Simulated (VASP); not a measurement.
# SnTeSe in VASP: a series of runs

SnTeSe is run at these levels: PBE, r2SCAN; tasks: single point, relaxation of cell and atoms.

Program: VASP 6.6.1. These are calculated values, not measurements. Logs are shortened: lines on timing, memory, paths and dates and some standing lists are left out, and cuts for length are marked.

**1. The cell of the first run**

The cell holds a slab with vacuum, 3 atoms: a = 3.978 Å, b = 3.978 Å, c = 30.337 Å, α = 90.00°, β = 90.00°, γ = 120.00°.

**2. Single point, PBE**

Contents of INCAR:

```
  PREC = Accurate
  ENCUT = 520
  EDIFF = 1E-6
  ISMEAR = -1
  SIGMA = 0.02
  LREAL = False
  LASPH = True
  NELM = 80
  ALGO = Normal
  ISIF = 2
  LWAVE = False
  LCHARG = False
  LDIPOL = True
  IDIPOL = 3
  DIPOL = 0.5 0.5 0.297
  GGA = PE
  NBANDS = 20
```

Contents of KPOINTS:

```
Automatic mesh
0
Gamma
  6 6 1
```

Contents of POSCAR:

```
SnTeSe
1.0
    3.9775654188      0.0000000000      0.0000000000
   -1.9887827094      3.4446726979      0.0000000000
    0.0000000000      0.0000000000     30.3372957568
Sn Se Te
1 1 1
Direct
    0.0000000000      0.0000000000      0.3001336843
    0.3333333333      0.6666666667      0.3514941050
    0.6666666667      0.3333333333      0.2383658416
```

Potentials or basis: VASP PAW PBE potentials, release 64 (Sn_d, Se, Te).

Run with:

```bash
$ cat potpaw_PBE.64/Sn_d/POTCAR potpaw_PBE.64/Se/POTCAR potpaw_PBE.64/Te/POTCAR > POTCAR
$ mpirun -np 1 vasp_std > vasp.out
```

OUTCAR:

```text
PREC = Accurate
   ENCUT = 520
   EDIFF = 1E-6
   ISMEAR = -1
   LREAL = False
   LASPH = True
   NELM = 80
   ISIF = 2
   GGA = PE

 ion  position               nearest neighbor table
   1  0.000  0.000  0.300-   2 2.78   2 2.78   2 2.78   3 2.96   3 2.96   3 2.96
   2  0.333  0.667  0.351-   1 2.78   1 2.78   1 2.78
   3  0.667  0.333  0.238-   1 2.96   1 2.96   1 2.96

  LATTYP: Found a hexagonal cell.
 ALAT       =     3.9775654188
 C/A-ratio  =     7.6271016470

  Lattice vectors:

 A1 = (   3.9775654188,   0.0000000000,   0.0000000000)
 A2 = (  -1.9887827094,   3.4446726979,   0.0000000000)
 A3 = (   0.0000000000,   0.0000000000,  30.3372957568)

Analysis of symmetry for initial positions (statically):
=====================================================================
 Subroutine PRICEL returns:
 Original cell was already a primitive cell.

 Routine SETGRP: Setting up the symmetry group for a
 hexagonal supercell.

 Subroutine GETGRP returns: Found  6 space group operations
 (whereof  6 operations were pure point group operations)
 out of a pool of 24 trial point group operations.

The static configuration has the point symmetry C_3v.

Analysis of symmetry for dynamics (positions and initial velocities):
=====================================================================
 Subroutine PRICEL returns:
 Original cell was already a primitive cell.

 Routine SETGRP: Setting up the symmetry group for a
 hexagonal supercell.

 Subroutine GETGRP returns: Found  6 space group operations
 (whereof  6 operations were pure point group operations)
 out of a pool of 24 trial point group operations.

The dynamic configuration has the point symmetry C_3v.

 Subroutine INISYM returns: Found  6 space group operations
 (whereof  6 operations are pure point group operations),
 and found     1 'primitive' translations

----------------------------------------------------------------------------------------

                                     Primitive cell

  volume of cell :     415.6638

  direct lattice vectors                    reciprocal lattice vectors
     3.977565419  0.000000000  0.000000000     0.251410070  0.145151672  0.000000000
    -1.988782709  3.444672698  0.000000000     0.000000000  0.290303343  0.000000000
     0.000000000  0.000000000 30.337295757     0.000000000  0.000000000  0.032962727

  length of vectors
     3.977565419  3.977565419 30.337295757     0.290303343  0.290303343  0.032962727
[... 69 lines left out ...]
   IBRION =     -1    ionic relax: 0-MD 1-quasi-New 2-CG
   NFREE  =      0    steps in history (QN), initial steepest desc. (CG)
   ISIF   =      2    stress and relaxation
   ISYM   =      2    0-nonsym 1-usesym 2-fastsym
   POTIM  = 0.5000    time-step for ionic-motion
   TEBEG  =    0.0;   TEEND  =   0.0 temperature during run
   PSTRESS=    0.0 pullay stress
   NELECT =      26.0000    total number of electrons
   NUPDOWN=      -1.0000    fix difference up-down
   EMIN   =  10.00;   EMAX   =-10.00  energy-range for DOS
   EFERMI =   0.00;   METHOD = LEGACY
   ISMEAR =    -1;   SIGMA  =   0.02  broadening in eV -4-tet -1-fermi 0-gaus
   EFERMI_NEDOS =   21; number of points for ismear=-14 and -15
   IALGO  =     38    algorithm
   IMIX   =      4    mixing-type and parameters
     AMIX     =   0.40;   BMIX     =  1.00
     AMIX_MAG =   1.60;   BMIX_MAG =  1.00
  volume/ion in A,a.u.               =     138.55       935.01
  Fermi-wavevector in a.u.,A,eV,Ry     =   0.649858  1.228054  5.745953  0.422316
  Thomas-Fermi vector in A             =   1.718950
   LORBIT       =      0    0 simple, 1 ext, 2 COOP (PROOUT), +10 PAW based schemes
   GGA     = PE    functional components
   LHFCALC =     F    Hartree Fock is set to
   AEXX    =    0.0000 exact exchange contribution
   IVDW    =     0    specifies the selected vdW correction
   LEPSILON=     F    determine dielectric tensor
   LRPA    =     F    only Hartree local field effects (RPA)
 non-spin polarized calculation
  energy-cutoff  :      520.00
  volume of cell :      415.66
 maximum number of plane-waves:     11255
 NGX is ok and might be reduce to    30
   NGX = 15   NGY = 15   NGZ =113

 dipolmoment           0.000000      0.000000     -0.003873 electrons x Angstroem

 number of electron      26.0000002 magnetization

 dipolmoment           0.000000      0.000000      0.027780 electrons x Angstroem

 Free energy of the ion-electron system (eV)
  ---------------------------------------------------
  ext. energy  EPLUGINS =         0.00000000
  ---------------------------------------------------
  free energy    TOTEN  =       -11.00702988 eV

  energy without entropy =      -11.00396132  energy(sigma->0) =      -11.00549560

 E-fermi :  -3.0445     XC(G=0):  -2.3700

 val. band max:       -3.0769339800   @ k =   0.1667   0.0000   0.0000
 cond. band min:      -2.8903624287   @ k =   0.0000   0.0000   0.0000
 fundamental gap:      0.1865715514
 Fermi energy:        -3.0445365825

 k-point     1 :       0.0000    0.0000    0.0000
  band No.  band energies     occupation
      1     -24.6386      2.00000
      2     -24.6386      2.00000
      3     -24.6078      2.00000
      4     -24.6036      2.00000
      5     -24.6036      2.00000
      6     -16.4231      2.00000
[... 150 lines left out ...]
     19       4.5601      0.00000
     20       4.7935      0.00000

------------------------ aborting loop because EDIFF is reached ----------------------------------------

 vacuum level on the upper side and lower side of the slab       (xc-potential included)         0.175        -0.186

  FORCE on cell =-STRESS in cart. coord.  units (eV):
  Direction    XX          YY          ZZ          XY          YZ          ZX
  --------------------------------------------------------------------------------------
  -------------------------------------------------------------------------------------
  Total        0.0109052      0.0109052      0.0258372     -0.0000000     -0.0000000     -0.0000000
  in kB        0.0420343      0.0420343      0.0995894     -0.0000000     -0.0000000     -0.0000000
  external PRESSURE =       0.0612193 kB  Pullay stress =       0.0000000 kB

 VOLUME and BASIS-vectors are now :
 -----------------------------------------------------------------------------
  energy-cutoff  :      520.00
  volume of cell :      415.66
      direct lattice vectors                 reciprocal lattice vectors
     3.977565419  0.000000000  0.000000000     0.251410070  0.145151672  0.000000000
    -1.988782709  3.444672698  0.000000000     0.000000000  0.290303343  0.000000000
     0.000000000  0.000000000 30.337295757     0.000000000  0.000000000  0.032962727

 POSITION                                       TOTAL-FORCE (eV/Angst)
 -----------------------------------------------------------------------------------
      0.00000      0.00000      9.10524         0.000000     -0.000000     -0.003434
     -0.00000      2.29645     10.66338        -0.000000      0.000000      0.012986
      1.98878      1.14822      7.23138         0.000000      0.000000     -0.009553
 -----------------------------------------------------------------------------------
    total drift:                                0.000000      0.000000     -0.000313

  FREE ENERGIE OF THE ION-ELECTRON SYSTEM (eV)
  ---------------------------------------------------
  free  energy   TOTEN  =       -11.0070298782 eV

  energy  without entropy=      -11.0039613209  energy(sigma->0) =      -11.00549560

 vacuum level on the upper side and lower side of the slab         2.381         2.014
```

OSZICAR:

```text
N       E                     dE             d eps       ncg     rms          rms(c)
DAV:   1     0.167941895246E+03    0.16794E+03   -0.10120E+04   336   0.950E+02
DAV:   2     0.821795762678E+01   -0.15972E+03   -0.15709E+03   368   0.201E+02
DAV:   3    -0.105871844467E+02   -0.18805E+02   -0.18726E+02   360   0.787E+01
[... 13 lines left out ...]
DAV:  17    -0.110070110709E+02   -0.19197E-04   -0.21366E-06   304   0.373E-03    0.101E-03
DAV:  18    -0.110070193191E+02   -0.82482E-05   -0.13691E-07   312   0.131E-03    0.433E-04
DAV:  19    -0.110070250220E+02   -0.57029E-05   -0.81914E-08   284   0.929E-04    0.303E-04
DAV:  20    -0.110070293604E+02   -0.43385E-05   -0.67734E-08   300   0.784E-04    0.424E-04
DAV:  21    -0.110070298782E+02   -0.51777E-06   -0.28256E-08   312   0.552E-04
   1 F= -.11007030E+02 E0= -.11005496E+02  d E =-.306856E-02
```

Run time: 82 s. Hardware: 1 thread of Intel Xeon 6975P-C (Granite Rapids), shared host; peak memory 0.52 GiB.

Results:

| Property | Result |
| --- | --- |
| Free energy | -11.0070 eV |
| Largest force | 0.013 eV/Å |
| Band gap on the k mesh | zero (bands 13 and 14 overlap by 0.27 eV) |

Forces on the atoms (eV/Å):
```
Sn   0.000  0.000 -0.003
Se   0.000  0.000  0.013
Te   0.000  0.000 -0.010
```

Caveat: spin-orbit coupling is left out, which moves the levels of the heavy elements.

**3. Single point, r2SCAN**

This run uses another cell than the first one.

Contents of POSCAR:

```
SnTeSe
1.0
    3.9915431351      0.0000000000      0.0000000000
   -1.9957715675      3.4567777553      0.0000000000
    0.0000000000      0.0000000000     30.3372957568
Sn Se Te
1 1 1
Direct
    0.0000000000      0.0000000000      0.2992540689
    0.3333333333      0.6666666667      0.3499058167
    0.6666666667      0.3333333333      0.2408337453
```

Contents of INCAR.step1:

```
SYSTEM = SnTeSe
PREC     = Accurate       ! precision mode
ENCUT    = 520            ! plane-wave cutoff, eV
ISMEAR   = -1             ! smearing method
SIGMA    = 0.02           ! smearing width, eV
LREAL    = .FALSE.        ! projectors in reciprocal space
LASPH    = .TRUE.         ! aspherical terms in the spheres
NELM     = 80             ! most SCF steps
LDIPOL   = .TRUE.       
IDIPOL   = 3            
DIPOL    = 0.5 0.5 0.297
NBANDS   = 20             ! bands
GGA      = PE             ! functional
ALGO     = Normal         ! electronic algorithm
EDIFF    = 1E-4           ! SCF threshold, eV
LWAVE    = .TRUE.         ! write WAVECAR
LCHARG   = .FALSE.        ! write CHGCAR
```

Contents of INCAR.step2:

```
SYSTEM = SnTeSe
PREC     = Accurate       ! precision mode
ENCUT    = 520            ! plane-wave cutoff, eV
EDIFF    = 1E-7           ! SCF threshold, eV
ISMEAR   = -1             ! smearing method
SIGMA    = 0.02           ! smearing width, eV
LREAL    = .FALSE.        ! projectors in reciprocal space
LASPH    = .TRUE.         ! aspherical terms in the spheres
NELM     = 80             ! most SCF steps
ALGO     = Normal         ! electronic algorithm
ISIF     = 2              ! what is computed and relaxed
LWAVE    = .FALSE.        ! write WAVECAR
LCHARG   = .TRUE.         ! write CHGCAR
LDIPOL   = .TRUE.       
IDIPOL   = 3            
DIPOL    = 0.5 0.5 0.297
METAGGA  = R2SCAN         ! meta-GGA
LMIXTAU  = .TRUE.       
LELF     = .TRUE.         ! ELF
LVHAR    = .TRUE.       
LVACPOTAV= .TRUE.       
NBANDS   = 20             ! bands
ISTART   = 1
```

Contents of KPOINTS:

```
Automatic mesh
0
G
  6 6 1
  0 0 0
```

Potentials or basis: VASP PAW PBE potentials, release 64 (Sn_d, Se, Te).

Run with:

```bash
$ cat potpaw_PBE.64/Sn_d/POTCAR potpaw_PBE.64/Se/POTCAR potpaw_PBE.64/Te/POTCAR > POTCAR
$ cp INCAR.step1 INCAR
$ mpirun -np 1 vasp_std > vasp.out
$ cp INCAR.step2 INCAR
$ mpirun -np 1 vasp_std > vasp.out
```

It took 8.3 min on 1 thread of Intel Xeon 6975P-C (Granite Rapids), shared host; peak memory 0.57 GiB.

Results (log left out):

```yaml
Free_energy: -65.1078 eV
Largest_force: 0.017 eV/Å
Band_gap_on_the_k_mesh: 0.15 eV (least direct gap 0.77 eV)
Ionisation_potential_of_the_upper_face: 5.74 eV
```

Forces in eV/Å, atoms in the order of the input:
```
Sn   0.000  0.000  0.004
Se   0.000  0.000  0.013
Te   0.000  0.000 -0.017
```

Levels at points of the mesh, in eV from the valence-band top:
```
           k point  band 9  band 10  band 11  band 12  band 13  band 14  band 15  band 16  band 17  band 18
(0.00, 0.00, 0.00)   -1.57    -1.29    -1.29     0.00     0.00     1.03     3.16     3.89     3.89     5.23
(0.50, 0.00, 0.00)   -4.77    -2.77    -2.71    -1.13    -0.62     0.15     3.77     4.83     5.16     5.19
```

Caveat: the PAW data sets were made with another functional, which shifts forces and pressure a little; spin-orbit coupling is left out, which moves the levels of the heavy elements.

(Part 1 of 3 ends here.)

The «fundamental gap» in VASP's log is the distance between the sampled levels on either side of the Fermi energy, which even a metal has on a finite mesh.
